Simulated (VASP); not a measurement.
# SnO2 (Fm-3m) in VASP: G0W0 quasiparticle levels with PBE

Aim: the G0W0 quasiparticle levels of SnO2 with PBE.

All numbers are computed with VASP 6.6.1; they aren't measurements. Logs are shortened: lines on timing, memory, paths and dates and some standing lists are left out, and cuts for length are marked.

### Step 1. The cell of the first run

It takes space group Fm-3m (No. 225, cubic). Conventional cell: a = 5.067 Å, b = 5.067 Å, c = 5.067 Å, α = 90.00°, β = 90.00°, γ = 90.00°. Sn (site symmetry m-3m) has 8 O at 2.19 Å within 2.9 Å. Within 2.9 Å of O (site symmetry -43m) lie 4 Sn at 2.19 Å and 6 O at 2.53 Å.

### Step 2. G0W0 quasiparticle levels, PBE

Contents of POSCAR:

```
SnO2
1.0
    0.0000000000      2.5334669701      2.5334669701
    2.5334669701      0.0000000000      2.5334669701
    2.5334669701      2.5334669701      0.0000000000
Sn O
1 2
Direct
    0.0000000000      0.0000000000      0.0000000000
    0.2500000000      0.2500000000      0.2500000000
    0.7500000000      0.7500000000      0.7500000000
```

Contents of INCAR.step1:

```
SYSTEM = SnO2
ALGO = Normal
EDIFF = 1E-8
ENCUT = 500
GGA = PE
ISMEAR = 0
LASPH = .True.
LCHARG = .False.
LREAL = .False.
LWAVE = .True.
NELM = 80
PREC = Accurate
SIGMA = 0.01
```

Contents of INCAR.step2:

```
SYSTEM = SnO2
ALGO = Exact
EDIFF = 1E-8
ENCUT = 500
GGA = PE
ISMEAR = 0
ISTART = 1
LASPH = .True.
LCHARG = .False.
LOPTICS = .True.
LREAL = .False.
LWAVE = .True.
NBANDS = 135
NELM = 1
PREC = Accurate
SIGMA = 0.01
```

Contents of INCAR.step3:

```
SYSTEM = SnO2
ALGO = EVGW0
EDIFF = 1E-8
ENCUT = 500
ENCUTGW = 140.0
GGA = PE
ISMEAR = 0
ISTART = 1
LASPH = .True.
LCHARG = .False.
LREAL = .False.
LWAVE = .False.
NBANDS = 135
NBANDSGW = 21
NELMGW = 1
NOMEGA = 96
OMEGAMAX = 30
PREC = Accurate
PRECFOCK = Fast
SIGMA = 0.01
```

Contents of KPOINTS:

```
k-points
0
Gamma
  4 4 4
  0 0 0
```

Potentials or basis: VASP PAW PBE potentials, release 64 (Sn_d_GW, O_GW).

Launch:

```sh
$ cat potpaw_PBE.64/Sn_d_GW/POTCAR potpaw_PBE.64/O_GW/POTCAR > POTCAR
$ cp INCAR.step1 INCAR
$ mpirun -np 1 vasp_std > vasp.out
$ cp INCAR.step2 INCAR
$ mpirun -np 1 vasp_std > vasp.out
$ cp INCAR.step3 INCAR
$ mpirun -np 1 vasp_std > vasp.out
```

OUTCAR:

```text
SYSTEM = SnO2
   EDIFF = 1E-8
   ENCUT = 500
   ENCUTGW = 140.0
   GGA = PE
   ISMEAR = 0
   ISTART = 1
   LASPH = .True.
   LREAL = .False.
   NELMGW = 1
   PREC = Accurate
   PRECFOCK = Fast

 ion  position               nearest neighbor table
   1  0.000  0.000  0.000-   3 2.19   3 2.19   3 2.19   2 2.19   3 2.19   2 2.19   2 2.19   2 2.19

   2  0.250  0.250  0.250-   1 2.19   1 2.19   1 2.19   1 2.19
   3  0.750  0.750  0.750-   1 2.19   1 2.19   1 2.19   1 2.19

  LATTYP: Found a face centered cubic cell.
 ALAT       =     5.0669339402

  Lattice vectors:

 A1 = (   0.0000000000,   2.5334669701,   2.5334669701)
 A2 = (   2.5334669701,   0.0000000000,   2.5334669701)
 A3 = (   2.5334669701,   2.5334669701,   0.0000000000)

Analysis of symmetry for initial positions (statically):
=====================================================================
 Subroutine PRICEL returns:
 Original cell was already a primitive cell.

 Routine SETGRP: Setting up the symmetry group for a
 face centered cubic supercell.

 Subroutine GETGRP returns: Found 48 space group operations
 (whereof 48 operations were pure point group operations)
 out of a pool of 48 trial point group operations.

The static configuration has the point symmetry O_h .

Analysis of symmetry for dynamics (positions and initial velocities):
=====================================================================
 Subroutine PRICEL returns:
 Original cell was already a primitive cell.

 Routine SETGRP: Setting up the symmetry group for a
 face centered cubic supercell.

 Subroutine GETGRP returns: Found 48 space group operations
 (whereof 48 operations were pure point group operations)
 out of a pool of 48 trial point group operations.

The dynamic configuration has the point symmetry O_h .

 Subroutine INISYM returns: Found 48 space group operations
 (whereof 48 operations are pure point group operations),
 and found     1 'primitive' translations

----------------------------------------------------------------------------------------

                                     Primitive cell

  volume of cell :      32.5219

  direct lattice vectors                    reciprocal lattice vectors
     0.000000000  2.533466970  2.533466970    -0.197358010  0.197358010  0.197358010
     2.533466970  0.000000000  2.533466970     0.197358010 -0.197358010  0.197358010
[... 41 lines left out ...]

 Following reciprocal coordinates:
            Coordinates               Weight
  0.000000  0.000000  0.000000      1.000000
  0.250000  0.000000  0.000000      8.000000
  0.500000  0.000000  0.000000      4.000000
  0.250000  0.250000  0.000000      6.000000
  0.500000  0.250000  0.000000     24.000000
 -0.250000  0.250000  0.000000     12.000000
  0.500000  0.500000  0.000000      3.000000
 -0.250000  0.500000  0.250000      6.000000
   k-points           NKPTS =      8   k-points in BZ     NKDIM =     64   number of bands    NBANDS=    135
   number of dos      NEDOS =    301   number of ions     NIONS =      3
   total plane-waves  NPLWV =  21952
   dimension x,y,z NGX =    28 NGY =   28 NGZ =   28
   dimension x,y,z NGXF=    56 NGYF=   56 NGZF=   56
   ions per type =               1   2
   NGX,Y,Z   is equivalent  to a cutoff of  12.99, 12.99, 12.99 a.u.
   NGXF,Y,Z  is equivalent  to a cutoff of  25.98, 25.98, 25.98 a.u.
 SYSTEM =  SnO2
   PREC   = accura    normal or accurate (medium, high low for compatibility)
   ISTART =      1    job   : 0-new  1-cont  2-samecut
   ICHARG =      0    charge: 1-file 2-atom 10-const
   ISPIN  =      1    spin polarized calculation?
   LNONCOLLINEAR =      F non collinear calculations
   LSORBIT =      F    spin-orbit coupling
   LASPH  =      T    aspherical Exc in radial PAW
   ENCUT  =  500.0 eV  36.75 Ry    6.06 a.u.   6.53  6.53  6.53*2*pi/ulx,y,z
   NELM   =     60;   NELMIN=  2; NELMDL=  0     # of ELM steps
   EDIFF  = 0.1E-07   stopping-criterion for ELM
   LREAL  =      F    real-space projection
   EDIFFG = 0.1E-06   stopping-criterion for IOM
   NSW    =      0    number of steps for IOM
   IBRION =     -1    ionic relax: 0-MD 1-quasi-New 2-CG
   NFREE  =      0    steps in history (QN), initial steepest desc. (CG)
   ISIF   =      0    stress and relaxation
   ISYM   =      3    0-nonsym 1-usesym 2-fastsym
   POTIM  = 0.5000    time-step for ionic-motion
   TEBEG  =    0.0;   TEEND  =   0.0 temperature during run
   PSTRESS=    0.0 pullay stress
   NELECT =      26.0000    total number of electrons
   NUPDOWN=      -1.0000    fix difference up-down
   EMIN   =  10.00;   EMAX   =-10.00  energy-range for DOS
   EFERMI =   0.00;   METHOD = LEGACY
   ISMEAR =     0;   SIGMA  =   0.01  broadening in eV -4-tet -1-fermi 0-gaus
   EFERMI_NEDOS =   21; number of points for ismear=-14 and -15
   IALGO  =     38    algorithm
   IMIX   =      4    mixing-type and parameters
     AMIX     =   0.40;   BMIX     =  1.00
     AMIX_MAG =   1.60;   BMIX_MAG =  1.00
  volume/ion in A,a.u.               =      10.84        73.16
  Fermi-wavevector in a.u.,A,eV,Ry     =   1.519407  2.871262 31.410365  2.308597
  Thomas-Fermi vector in A             =   2.628397
   LORBIT       =      0    0 simple, 1 ext, 2 COOP (PROOUT), +10 PAW based schemes
   GGA     = PE    functional components
   LHFCALC =     T    Hartree Fock is set to
   PRECFOCK=fast      Normal, Fast or Accurate (Low or Medium for compatibility)
   ENCUT4O =  -1.0   cutoff for four orbital integrals eV
   NKREDX  =     1    reduce k-point grid by
   NKREDY  =     1    reduce k-point grid by
   NKREDZ  =     1    reduce k-point grid by
   AEXX    =    1.0000 exact exchange contribution
   HFSCREEN=    0.0000 screening length (either q_TF or 0.3 A-1)
   HFSCREENC=   0.0000 screening length for correlation (either q_TF or 0.3 A-1)
   ENCUTFOCK=  -1.0 apply spherical cutoff to Coloumb kernel
   IVDW    =     0    specifies the selected vdW correction
   LEPSILON=     F    determine dielectric tensor
   LRPA    =     F    only Hartree local field effects (RPA)
   LRPAFORCE           =     F    calculate RPA forces
   ENCUTGW             = 140.0    cutoff for response function in eV
   ENCUTGWSOFT         = 112.0    soft cutoff for Coulomb kernel in GW response function in eV
   ENCUTLF             =  -1.0    cutoff for local field effects
   NELMGW              =     1    number of iterations in solving QP/BSE equation
   NELMHF              =     1    number of iterations in the inner HF iteration
   NKREDLFX            =     1    NKREDLFY  =   1   NKREDLFZ  =   1
 non-spin polarized calculation
 Gauss-broadening in eV      SIGMA  =   0.01
  energy-cutoff  :      500.00
  volume of cell :       32.52
 maximum number of plane-waves:       869
 NGX is ok and might be reduce to    28
  NGX = 16; NGY = 16; NGZ = 16
   NGX = 13   NGY = 13   NGZ = 13
 maximum number of plane-waves:       126
 NGX is ok and might be reduce to    14

 QP shifts <psi_nk| G(iteration)W_0 |psi_nk>: iteration 1
 for sc-GW calculations column KS-energies equals QP-energies in previous step
 and V_xc(KS)=  KS-energies - (<T + V_ion + V_H > + <T+V_H+V_ion>^1  + <V_x>^1)

 k-point   1 :       0.0000    0.0000    0.0000
  band No.  KS-energies  QP-energies   sigma(KS)   V_xc(KS)     V^pw_x(r,r')   Z            occupation Imag(sigma)

      1     -14.5372     -17.5037     -21.4178     -17.4345     -27.2831       0.7447       2.0000       0.3681
      2     -14.5372     -17.5037     -21.4178     -17.4345     -27.2831       0.7447       2.0000       0.3681
      3     -14.5372     -17.5037     -21.4178     -17.4345     -27.2831       0.7447       2.0000       0.3681
      4     -14.3827     -17.2772     -21.3538     -17.4573     -27.0375       0.7428       2.0000       0.2244
      5     -14.3827     -17.2772     -21.3538     -17.4573     -27.0375       0.7428       2.0000       0.2244
      6     -13.6658     -14.4498     -18.9586     -17.6400     -29.3969       0.5946       2.0000       1.4002
[... 188 lines left out ...]
     20      24.7172      25.6385     -11.4641     -12.6609      -5.6145       0.7697       0.0000      -0.3285
     21      24.7172      25.6385     -11.4641     -12.6609      -5.6145       0.7697       0.0000      -0.3285
```

It took 3.7 min on 1 thread of AMD EPYC 9R45 (Zen 5), shared host; peak memory 0.31 GiB.

Results:

| Property | Result |
| --- | --- |
| Quasiparticle gap | 1.02 eV |
| Least direct quasiparticle gap | 2.54 eV |
| Band gap of the starting levels on the mesh | 0.27 eV |
| Least direct gap of the starting levels on the mesh | 1.67 eV |

Caveat: the k points lie up to 0.54 Å⁻¹ apart; screening cutoff and mesh are small and nothing is extrapolated, so the quasiparticle values aren't converged; the structure was generated, so it needn't be the stable form of SnO2; spin-orbit coupling is left out, which moves the levels of the heavy elements.

Checking the settings:

There is a warning in the output of the VASP run above:

```
Automatic setting of frequency mesh for GW failed. Frequency mesh
properly not suitable for determining QP energies. Consider
increasing number of kpoints.
```

The frequency grid, with NOMEGA = 96 and OMEGAMAX = 30, is too coarse for a Kohn–Sham gap of 0.27 eV. The warning speaks of k-points, but it appears when OMEGAMAX/NOMEGA is more than about half the Kohn–Sham gap, and a denser frequency grid ends it on the same k mesh.

The run was repeated with this line in the INCAR, and nothing else changed:

```
NOMEGA = 240
```

The warning no longer appears. A third run, with NOMEGA = 368, tests whether that is enough.

|  | first run | second run | third run |
| --- | --- | --- | --- |
| quasiparticle gap (eV) | 1.02 | 0.98 | 0.98 |
| least direct quasiparticle gap (eV) | 2.54 | 2.49 | 2.48 |

Here the coarse grid did little harm: the three values of the gap lie within 0.04 eV, and those of the direct gap within 0.06 eV. That could only be known by checking. The k mesh, the bands and the response cutoff are unchanged, so this says nothing about their convergence.

All runs used VASP 6.6.1, the later ones in a build with local bug fixes that don't change this comparison. The second took 282 s on one core of an Intel Xeon Platinum 8375C, on a shared host.
